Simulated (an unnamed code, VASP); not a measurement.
# GaAs: VASP beside the unnamed code, part 2 of 3

Wanted: the spread between two codes on one cell, functional and k mesh. The cell is taken from a series of runs on this material, whose earlier steps may have relaxed, scaled, displaced or heated it; both programs get it as it stands.

VASP 6.6.1 and the unnamed code.

So far: Set-up; the unnamed code: zone-centre phonons, LDA, pair 1.

## (3) VASP: zone-centre phonons, LDA, pair 1

Level of this step: LDA; plane waves and PAW (Ga_d, As) (VASP).

The same cell, functional (in two slightly different forms) and mesh now go to VASP, with its own data sets.

Lines of VASP's logs that name or quote its potential files are left out.

Contents of INCAR:

```
SYSTEM = GaAs
PREC = Accurate
ENCUT = 500
EDIFF = 1E-08
NELM = 120
ISMEAR = 0
SIGMA = 0.01
LREAL = .FALSE.
ALGO = Normal
GGA = CA
NBANDS = 15
LORBIT = 11
LWAVE = .FALSE.
LCHARG = .FALSE.
ISIF = 2
IBRION = 8
LEPSILON = .TRUE.
LASPH = .TRUE.
GGA_COMPAT = .FALSE.
EFERMI = MIDGAP
KPAR = 2
```

Contents of POSCAR:

```
GaAs
1.0
    0.0000000000      2.7636993858      2.7636993858
    2.7636993858      0.0000000000      2.7636993858
    2.7636993858      2.7636993858      0.0000000000
Ga As
1 1
Direct
    0.0000000000      0.0000000000      0.0000000000
    0.7500000000      0.7500000000      0.7500000000
```

Contents of KPOINTS:

```
Automatic mesh
0
Gamma
12 12 12
0 0 0
```

Potentials, in the order of the species: Ga_d and As (LDA family, release 64).

Started as:

```bash
mpirun -np 2 vasp_std
```

Numbers of over 12 decimals in the logs are rounded to 6 here.

The log of the run:

```text
[banner, memory and clock lines left out]
running    2 mpi-ranks, on    1 nodes
 distrk:  each k-point on    1 cores,    2 groups
 distr:  one band on    1 cores,    1 groups

 POSCAR found type information on POSCAR GaAs
 POSCAR found :  2 types and       2 ions
 LDA part: xc-table for (Slater(with rela. corr.)+CA(PZ))
 , standard interpolation
 POSCAR, INCAR and KPOINTS ok, starting setup
 FFT: planning ... GRIDC
 FFT: planning ... GRID_SOFT
 FFT: planning ... GRID
 WAVECAR not read
 entering main loop
       N       E                     dE             d eps       ncg     rms          rms(c)
DAV:   1     0.818544382216E+02    0.81854E+02   -0.88522E+03  2176   0.162E+03
DAV:   2    -0.351482757096E+01   -0.85369E+02   -0.81797E+02  2482   0.313E+02
DAV:   3    -0.977226296265E+01   -0.62574E+01   -0.62357E+01  2566   0.685E+01
DAV:   4    -0.986940618310E+01   -0.97143E-01   -0.97128E-01  2638   0.956E+00
DAV:   5    -0.987080137742E+01   -0.13952E-02   -0.13951E-02  2700   0.104E+00    0.323E+00
DAV:   6    -0.967050903645E+01    0.20029E+00   -0.23350E-01  3317   0.930E+00    0.190E+00
DAV:   7    -0.962343409854E+01    0.47075E-01   -0.74528E-02  3066   0.219E+00    0.531E-01
DAV:   8    -0.962036176377E+01    0.30723E-02   -0.96860E-03  2699   0.116E+00    0.127E-01
DAV:   9    -0.962031727946E+01    0.44484E-04   -0.74289E-04  2715   0.330E-01    0.405E-02
DAV:  10    -0.962032021769E+01   -0.29382E-05   -0.45427E-05  3370   0.827E-02    0.212E-02
DAV:  11    -0.962032477516E+01   -0.45575E-05   -0.70395E-06  2517   0.411E-02    0.298E-03
DAV:  12    -0.962032465009E+01    0.12507E-06   -0.53840E-07  3211   0.111E-02    0.222E-03
DAV:  13    -0.962032464959E+01    0.49840E-09   -0.65759E-08  2722   0.229E-03
   1 F= -.96203246E+01 E0= -.96203246E+01  d E =0.000000E+00
 Linear response reoptimize wavefunctions to high precision
DAV:   1    -0.962032464971E+01   -0.12369E-09   -0.15907E-09  2111   0.346E-04
DAV:   2    -0.962032464976E+01   -0.49113E-10   -0.10894E-10  1626   0.103E-04
 Linear response G [H, r] |phi>, progress :
  Direction:   1
       N       E                     dE             d eps       ncg     rms
RMM:   1    -0.427942145181E+02   -0.42794E+02    0.22354E+02  2530   0.236E+02
RMM:   2    -0.536427391490E+02   -0.10849E+02   -0.37674E+01  4419   0.361E+01
RMM:   3    -0.543675869688E+02   -0.72485E+00   -0.22872E+00  4297   0.846E+00
RMM:   4    -0.544243391545E+02   -0.56752E-01   -0.31382E-01  4648   0.255E+00
RMM:   5    -0.544137434075E+02    0.10596E-01   -0.36778E-02  4615   0.599E-01
RMM:   6    -0.544121497107E+02    0.15937E-02   -0.74112E-03  4778   0.191E-01
RMM:   7    -0.544117615423E+02    0.38817E-03   -0.25046E-03  4790   0.633E-02
RMM:   8    -0.544115740401E+02    0.18750E-03   -0.47694E-04  4855   0.254E-02
RMM:   9    -0.544115520451E+02    0.21995E-04   -0.23469E-04  4803   0.114E-02
RMM:  10    -0.544115363360E+02    0.15709E-04   -0.73224E-05  4676   0.600E-03
RMM:  11    -0.544115296235E+02    0.67125E-05   -0.51425E-06  4088   0.385E-03
RMM:  12    -0.544115319828E+02   -0.23593E-05   -0.28632E-05  3479   0.298E-03
RMM:  13    -0.544115323586E+02   -0.37576E-06   -0.32335E-05  2921   0.265E-03
RMM:  14    -0.544115322818E+02    0.76737E-07   -0.31763E-05  2633   0.249E-03
RMM:  15    -0.544115325588E+02   -0.27702E-06   -0.33909E-05  2485   0.239E-03
RMM:  16    -0.544115315503E+02    0.10085E-05   -0.22530E-05  2430   0.235E-03
RMM:  17    -0.544115323215E+02   -0.77116E-06   -0.42628E-05  2331   0.232E-03
 Linear response G [H, r] |phi>, progress :
  Direction:   2
       N       E                     dE             d eps       ncg     rms
RMM:   1    -0.421569791134E+02   -0.42157E+02    0.19470E+02  2553   0.236E+02
RMM:   2    -0.557861583939E+02   -0.13629E+02   -0.30553E+01  4379   0.352E+01
RMM:   3    -0.570958316025E+02   -0.13097E+01   -0.21678E+00  4309   0.836E+00
RMM:   4    -0.571562753206E+02   -0.60444E-01   -0.28864E-01  4599   0.246E+00
RMM:   5    -0.571471545287E+02    0.91208E-02   -0.37463E-02  4563   0.586E-01
RMM:   6    -0.571455427524E+02    0.16118E-02   -0.77019E-03  4702   0.177E-01
RMM:   7    -0.571451363121E+02    0.40644E-03   -0.27280E-03  4729   0.582E-02
RMM:   8    -0.571449288825E+02    0.20743E-03   -0.51276E-04  4778   0.225E-02
RMM:   9    -0.571449071740E+02    0.21708E-04   -0.27892E-04  4753   0.976E-03
RMM:  10    -0.571448907288E+02    0.16445E-04   -0.11092E-04  4579   0.499E-03
RMM:  11    -0.571448855409E+02    0.51879E-05   -0.58434E-05  4113   0.299E-03
RMM:  12    -0.571448755280E+02    0.10013E-04    0.41845E-05  3550   0.224E-03
RMM:  13    -0.571448759150E+02   -0.38707E-06    0.37977E-05  2885   0.184E-03
RMM:  14    -0.571448753617E+02    0.55330E-06    0.43563E-05  2567   0.176E-03
RMM:  15    -0.571448759033E+02   -0.54160E-06    0.38103E-05  2452   0.162E-03
RMM:  16    -0.571448756545E+02    0.24880E-06    0.40595E-05  2322   0.166E-03
[...]
dielectric tensor                  component  1 :    17.328     9.494     1.890
 Linear response to external field (no local field effect), progress :
  Direction:   2
       N       E                     dE             d eps       ncg     rms          rms(c)
RMM:   1    -0.199040321738E+00   -0.19904E+00    0.79564E+00  2331   0.942E+00
RMM:   2    -0.201409129720E+01   -0.18151E+01   -0.39858E-02  4194   0.197E+00
[...]
RMM:  10    -0.158230628820E+01    0.11351E-04   -0.45864E-07 17387   0.109E-03    0.143E-04
RMM:  11    -0.158229700904E+01    0.92792E-05    0.49564E-08 17646   0.430E-04    0.130E-05
RMM:  12    -0.158229711986E+01   -0.11082E-06    0.49254E-08 12217   0.160E-04    0.932E-06
 change of polarisation eV/A/(eV/A) component  1 :     3.006     0.899     0.456
 dielectric tensor                  component  1 :    13.883     3.852     1.953
 Linear response to external field, progress :
  Direction:   2
       N       E                     dE             d eps       ncg     rms          rms(c)
RMM:   1    -0.177140440263E+00   -0.17714E+00    0.59218E+00  9044   0.839E+00
RMM:   2    -0.157621432262E+01   -0.13991E+01   -0.40032E-02 16243   0.181E+00    0.154E+00
RMM:   3    -0.153949782180E+01    0.36717E-01   -0.31869E-02 16677   0.103E+00    0.910E-01
RMM:   4    -0.157524358278E+01   -0.35746E-01   -0.33488E-02 16667   0.112E+00    0.111E-01
RMM:   5    -0.157798041652E+01   -0.27368E-02   -0.23174E-03 16585   0.315E-01    0.318E-02
RMM:   6    -0.158221070194E+01   -0.42303E-02   -0.21302E-04 17215   0.998E-02    0.172E-02
RMM:   7    -0.158205614220E+01    0.15456E-03   -0.17841E-05 16649   0.341E-02    0.259E-03
RMM:   8    -0.158235082784E+01   -0.29469E-03   -0.86240E-06 17237   0.106E-02    0.759E-04
RMM:   9    -0.158231936040E+01    0.31467E-04   -0.14292E-06 17926   0.347E-03    0.398E-04
RMM:  10    -0.158230791454E+01    0.11446E-04   -0.54618E-07 17375   0.109E-03    0.143E-04
RMM:  11    -0.158229859268E+01    0.93219E-05   -0.12706E-07 17666   0.431E-04    0.130E-05
RMM:  12    -0.158229872112E+01   -0.12845E-06   -0.17580E-07 12222   0.161E-04    0.937E-06
 change of polarisation eV/A/(eV/A) component  2 :     0.808     3.006     0.462
 dielectric tensor                  component  2 :     3.463    13.883     1.981
 Linear response to external field, progress :
  Direction:   3
       N       E                     dE             d eps       ncg     rms          rms(c)
RMM:   1    -0.175438348392E+00   -0.17544E+00    0.59388E+00  9042   0.839E+00
RMM:   2    -0.157624966698E+01   -0.14008E+01   -0.39429E-02 16240   0.181E+00    0.154E+00
RMM:   3    -0.153949749420E+01    0.36752E-01   -0.31837E-02 16672   0.103E+00    0.910E-01
RMM:   4    -0.157523466908E+01   -0.35737E-01   -0.33424E-02 16665   0.112E+00    0.111E-01
RMM:   5    -0.157798398140E+01   -0.27493E-02   -0.23407E-03 16586   0.315E-01    0.318E-02
RMM:   6    -0.158221036170E+01   -0.42264E-02   -0.21175E-04 17207   0.998E-02    0.172E-02
RMM:   7    -0.158205654657E+01    0.15382E-03   -0.19289E-05 16638   0.340E-02    0.259E-03
RMM:   8    -0.158235082502E+01   -0.29428E-03   -0.84427E-06 17232   0.106E-02    0.759E-04
RMM:   9    -0.158231931741E+01    0.31508E-04   -0.10425E-06 17921   0.346E-03    0.398E-04
RMM:  10    -0.158230789139E+01    0.11426E-04   -0.62366E-07 17366   0.110E-03    0.143E-04
RMM:  11    -0.158229859776E+01    0.92936E-05   -0.10965E-07 17659   0.431E-04    0.130E-05
RMM:  12    -0.158229871956E+01   -0.12180E-06   -0.16409E-07 12247   0.160E-04    0.928E-06
 change of polarisation eV/A/(eV/A) component  3 :     0.674     0.680     3.006
 dielectric tensor                  component  3 :     2.887     2.917    13.883
 Linear response DOF=           2
 Linear response progress:
  Degree of freedom:   1/  2
       N       E                     dE             d eps       ncg     rms          rms(c)
RMM:   1    -0.167380844972E+00   -0.16738E+00    0.11993E-01 10629   0.868E+00
RMM:   2    -0.165454441807E+00    0.19264E-02   -0.25450E-02 16116   0.138E+00    0.458E-02
RMM:   3    -0.165774007033E+00   -0.31957E-03   -0.36122E-03 16794   0.406E-01    0.294E-02
[... 10 lines left out ...]
RMM:  14    -0.165636829727E+00    0.76172E-08   -0.14947E-07 16563   0.309E-05    0.200E-07
RMM:  15    -0.165636827484E+00    0.22423E-08   -0.10980E-07 15089   0.207E-05    0.139E-07
RMM:  16    -0.165636820995E+00    0.64895E-08   -0.47986E-08 11391   0.159E-05    0.615E-08
 first order change of Fermi-energy   0.10769E+01
 force on displaced ion       1 direction 1 : -10.753   0.000   0.000
 Born effective charge ion    1 direction 1 :   1.963   0.000   0.000
 Linear response progress:
  Degree of freedom:   2/  2
       N       E                     dE             d eps       ncg     rms          rms(c)
RMM:   1    -0.451717373375E-01   -0.45172E-01    0.60400E-02 18864   0.161E+00
RMM:   2    -0.443992745574E-01    0.77246E-03   -0.45553E-03 15081   0.438E-01    0.853E-02
RMM:   3    -0.443811848852E-01    0.18090E-04   -0.47060E-04 16744   0.138E-01    0.468E-02
RMM:   4    -0.445610179171E-01   -0.17983E-03   -0.96413E-05 16665   0.601E-02    0.438E-03
RMM:   5    -0.445604233866E-01    0.59453E-06   -0.95927E-06 17288   0.177E-02    0.247E-03
RMM:   6    -0.445474829396E-01    0.12940E-04   -0.62589E-07 16688   0.540E-03    0.760E-04
RMM:   7    -0.445472330022E-01    0.24994E-06    0.66102E-08 17120   0.190E-03    0.343E-04
RMM:   8    -0.445457806050E-01    0.14524E-05    0.60975E-08 16986   0.715E-04    0.377E-05
RMM:   9    -0.445457440708E-01    0.36534E-07    0.68856E-09 17535   0.244E-04    0.147E-05
RMM:  10    -0.445456733977E-01    0.70673E-07    0.10137E-08 16897   0.941E-05    0.438E-06
RMM:  11    -0.445456703499E-01    0.30478E-08    0.12426E-08 16889   0.400E-05    0.130E-06
 first order change of Fermi-energy  -0.10766E+01
 force on displaced ion       2 direction 1 : -10.726  -0.000  -0.000
 Born effective charge ion    2 direction 1 :  -2.007   0.000   0.000
 Born effective charges drift removed
 Linear response finished
```

From OUTCAR (step 3):

```text
ion  position               nearest neighbor table
   1  0.000  0.000  0.000-   2 2.39   2 2.39   2 2.39   2 2.39
   2  0.750  0.750  0.750-   1 2.39   1 2.39   1 2.39   1 2.39

  LATTYP: Found a face centered cubic cell.
 ALAT       =     5.5273987716

 Subroutine GETGRP returns: Found 24 space group operations
 (whereof 24 operations were pure point group operations)

The static configuration has the point symmetry T_d .

 Found     72 irreducible k-points:

   k-points           NKPTS =     72   k-points in BZ     NKDIM =     72   number of bands    NBANDS=     15

   dimension x,y,z NGX =    30 NGY =   30 NGZ =   30
   dimension x,y,z NGXF=    60 NGYF=   60 NGZF=   60

   ENCUT  =  500.0 eV  36.75 Ry    6.06 a.u.   7.13  7.13  7.13*2*pi/ulx,y,z

   NELECT =      18.0000    total number of electrons

 k-points in reciprocal lattice and weights: Automatic mesh
   0.00000000  0.00000000  0.00000000       0.001
   0.08333333  0.00000000  0.00000000       0.005
   0.16666667  0.00000000  0.00000000       0.005
   0.25000000  0.00000000  0.00000000       0.005
   0.33333333  0.00000000  0.00000000       0.005
   0.41666667  0.00000000  0.00000000       0.005
   0.50000000  0.00000000  0.00000000       0.002
   0.08333333  0.08333333  0.00000000       0.003
   0.16666667  0.08333333  0.00000000       0.014
[...]
-0.33333333  0.50000000  0.16666667       0.007
  -0.25000000  0.50000000  0.25000000       0.003

 average (electrostatic) potential at core
       1 -66.9575       2 -53.1840

  Total        0.9806268      0.9806268      0.9806268      0.0000000      0.0000000     -0.0000000
  in kB       37.2144772     37.2144772     37.2144772      0.0000000      0.0000000     -0.0000000
  external PRESSURE =      37.2144772 kB  Pullay stress =       0.0000000 kB

  energy-cutoff  :      500.00
  volume of cell :       42.22
      direct lattice vectors                 reciprocal lattice vectors
     0.000000000  2.763699386  2.763699386    -0.180916927  0.180916927  0.180916927
     2.763699386  0.000000000  2.763699386     0.180916927 -0.180916927  0.180916927
     2.763699386  2.763699386  0.000000000     0.180916927  0.180916927 -0.180916927

 POSITION                                       TOTAL-FORCE (eV/Angst)
 -----------------------------------------------------------------------------------
      0.00000      0.00000      0.00000         0.000000      0.000000      0.000000
      4.14555      4.14555      4.14555        -0.000000     -0.000000     -0.000000
 -----------------------------------------------------------------------------------
    total drift:                                0.000000      0.000000      0.000000

 MACROSCOPIC STATIC DIELECTRIC TENSOR (including local field effects in DFT)
 ------------------------------------------------------
          13.883412     0.000000     0.000000
           0.000000    13.883412     0.000000
           0.000000    -0.000000    13.883412
 ------------------------------------------------------

 PIEZOELECTRIC TENSOR (including local field effects)  for field in x, y, z        (C/m^2)
          XX          YY          ZZ          XY          YZ          ZX
  --------------------------------------------------------------------------------
  x    -0.00000    -0.00000     0.00000     0.00000     0.76836     0.00000
  y     0.00000     0.00000     0.00000     0.00000     0.00000     0.76836
  z     0.00000     0.00000    -0.00000     0.76836     0.00000     0.00000

 BORN EFFECTIVE CHARGES (including local field effects) (in |e|, cummulative output)
 ---------------------------------------------------------------------------------
 ion    1
    1     1.98899     0.00000    -0.00000
    2     0.00000     1.98899    -0.00000
    3     0.00000     0.00000     1.98899
 ion    2
    1    -1.98899     0.00000     0.00000
    2    -0.00000    -1.98899     0.00000
    3     0.00000    -0.00000    -1.98899

 Eigenvectors and eigenvalues of the dynamical matrix
 ----------------------------------------------------

   1 f  =    8.525348 THz    53.566339 2PiTHz  284.374988 cm-1    35.257989 meV
             X         Y         Z           dx          dy          dz
      0.000000  0.000000  0.000000     0.720130   -0.000000    0.000000
      4.145549  4.145549  4.145549    -0.693840    0.000000    0.000000

   2 f  =    8.525348 THz    53.566339 2PiTHz  284.374988 cm-1    35.257989 meV
             X         Y         Z           dx          dy          dz
      0.000000  0.000000  0.000000     0.000000   -0.000000    0.720130
      4.145549  4.145549  4.145549    -0.000000   -0.000000   -0.693840

   3 f  =    8.525348 THz    53.566339 2PiTHz  284.374988 cm-1    35.257989 meV
             X         Y         Z           dx          dy          dz
      0.000000  0.000000  0.000000    -0.000000   -0.720130   -0.000000
      4.145549  4.145549  4.145549     0.000000    0.693840    0.000000

   4 f/i=    0.005246 THz     0.032963 2PiTHz    0.174994 cm-1     0.021696 meV
             X         Y         Z           dx          dy          dz
      0.000000  0.000000  0.000000    -0.614704   -0.321403   -0.015906
      4.145549  4.145549  4.145549    -0.637995   -0.333581   -0.016508

   5 f/i=    0.005246 THz     0.032963 2PiTHz    0.174994 cm-1     0.021696 meV
             X         Y         Z           dx          dy          dz
      0.000000  0.000000  0.000000     0.281660   -0.553963    0.308555
      4.145549  4.145549  4.145549     0.292332   -0.574953    0.320246

   6 f/i=    0.005246 THz     0.032963 2PiTHz    0.174994 cm-1     0.021696 meV
             X         Y         Z           dx          dy          dz
      0.000000  0.000000  0.000000    -0.155629    0.266906    0.621252
      4.145549  4.145549  4.145549    -0.161526    0.277019    0.644792

 MACROSCOPIC STATIC DIELECTRIC TENSOR IONIC CONTRIBUTION
 ------------------------------------------------------
           1.578853     0.000000    -0.000000
           0.000000     1.578853     0.000000
          -0.000000     0.000000     1.578853
 ------------------------------------------------------

 ELASTIC MODULI CONTR FROM IONIC RELAXATION (kBar)
 Direction    XX          YY          ZZ          XY          YZ          ZX
 --------------------------------------------------------------------------------
 XX          -0.0000      0.0000      0.0000     -0.0000      0.0000      0.0000
 YY           0.0000     -0.0000      0.0000     -0.0000     -0.0000     -0.0000
 ZZ           0.0000      0.0000     -0.0000      0.0000     -0.0000      0.0000
 XY          -0.0000     -0.0000      0.0000   -291.4089      0.0000      0.0000
 YZ           0.0000     -0.0000     -0.0000      0.0000   -291.4089      0.0000
 ZX           0.0000     -0.0000      0.0000      0.0000      0.0000   -291.4089
 --------------------------------------------------------------------------------

 PIEZOELECTRIC TENSOR IONIC CONTR  for field in x, y, z        (C/m^2)
          XX          YY          ZZ          XY          YZ          ZX
  --------------------------------------------------------------------------------
  x     0.00000    -0.00000    -0.00000     0.00000    -0.63826     0.00000
  y     0.00000    -0.00000     0.00000     0.00000    -0.00000    -0.63826
  z    -0.00000    -0.00000     0.00000    -0.63826     0.00000    -0.00000
```

With a direct gap this small, the dielectric response converges slowly with the mesh, so tensor and charges are uncertain; a mesh that holds the point of the least gap tends to give too large a tensor.

## (4) Comparison

Known differences besides the potentials themselves: the two LDA forms differ slightly; fixed occupations in the unnamed code, narrow Gaussian smearing in VASP; VASP's response is taken on the typed mesh, the unnamed code refines its own for the field response alone; the data sets hold 28 valence electrons in the unnamed code (on its PAW soft_1 files) and 18 in VASP; the cutoff is 420 eV in the unnamed code and 500 eV in VASP; VASP's log shows a relativistic correction to its local exchange, the unnamed code's none. Total energies have different zeros and are not compared.

Both answers:

| quantity | unnamed code | VASP | difference |
| --- | --- | --- | --- |
| ε∞ xx | 12.95 | 13.88 | -6.70 % |
| ε∞ yy | 12.95 | 13.88 | -6.70 % |
| ε∞ zz | 12.95 | 13.88 | -6.70 % |
| Born charge of Ga1 (mean of the diagonal) (e) | 1.98 | 1.99 | 0.00 |
| Born charge of As2 (mean of the diagonal) (e) | -1.98 | -1.99 | 0.00 |
| optical mode 1 to 3 (cm⁻¹) | 282.5 | 284.4 | -0.67 % |

Modes are paired by rising frequency, not by their patterns, so a pair may set unlike modes beside each other; they are those without the splitting of longitudinal modes.

## Correction: too coarse a k mesh for the dielectric tensor

The dielectric tensor of VASP's phonon run in step 3 comes from a 12×12×12 mesh. It converges far more slowly with the k mesh than the energy does, because the transitions with the least energy weigh most and often lie in a small part of the zone. VASP doesn't warn of that, so only denser meshes can show it.

The rerun has a denser mesh (without the modes, to save time). Changes to INCAR:

```diff
-IBRION = 8
-KPAR = 2
+KPAR = 1
```

KPOINTS:

```
Automatic mesh
0
Gamma
36 36 36
0 0 0
```

VASP rounds the bands to 16 for these ranks. The runs side by side:

| run | k mesh | ε∞ xx | Born charge xx of the first Ga (e) | Born charge xx of the first As (e) |
| --- | --- | --- | --- | --- |
| first run | 12×12×12 | 13.883 | 1.989 | -1.989 |
| the same again | 12×12×12 | 13.883 | 1.989 | -1.989 |
| test | 18×18×18 | 12.978 | 1.971 | -1.971 |
| test | 24×24×24 | 12.834 | 1.969 | -1.969 |
| rerun | 36×36×36 | 12.792 | 1.968 | -1.968 |

The last two rows agree within 0.042 in ε∞ and 0.001 e, so these results are converged in this setting to about that. The first run was on 2 MPI ranks of Intel Xeon 6975P-C (Granite Rapids), shared host. The new runs used another build of VASP 6.6.1, on 8 MPI ranks of AMD EPYC (Zen 3) in a virtual machine, shared host.

ε∞ xx goes from 13.883 to 12.792 (-7.9 %). The new values replace the first ones. The other numbers above are still those of the first settings.

Beside the unnamed code, whose run is unchanged and keeps its own mesh (differences are the unnamed code less VASP):

| quantity | unnamed code | VASP, first | VASP, rerun | difference, first | difference, rerun |
| --- | --- | --- | --- | --- | --- |
| ε∞ xx | 12.953 | 13.883 | 12.792 | -0.930 | +0.161 |
| mean Born charge of the first Ga (e) | 1.984 | 1.989 | 1.968 | -0.005 | +0.016 |
| mean Born charge of the first As (e) | -1.984 | -1.989 | -1.968 | +0.005 | -0.016 |

The rerun lies closer to the unnamed code in some rows, and farther from it in others.

(Continued in part 3 of 3.)

[Lines on the potential files, build, host, timing and source positions are cut from VASP's logs without a mark.]

[Logs are printed without paths, hosts, clocks, repeated set-up lines and the standing remarks that a program may print on its own settings, such as how far it seeks lower states.]

[Hosts, paths, dates, database ids (printed as entryN), source tags and the programs' standing remarks are cut or masked in the printed files.]
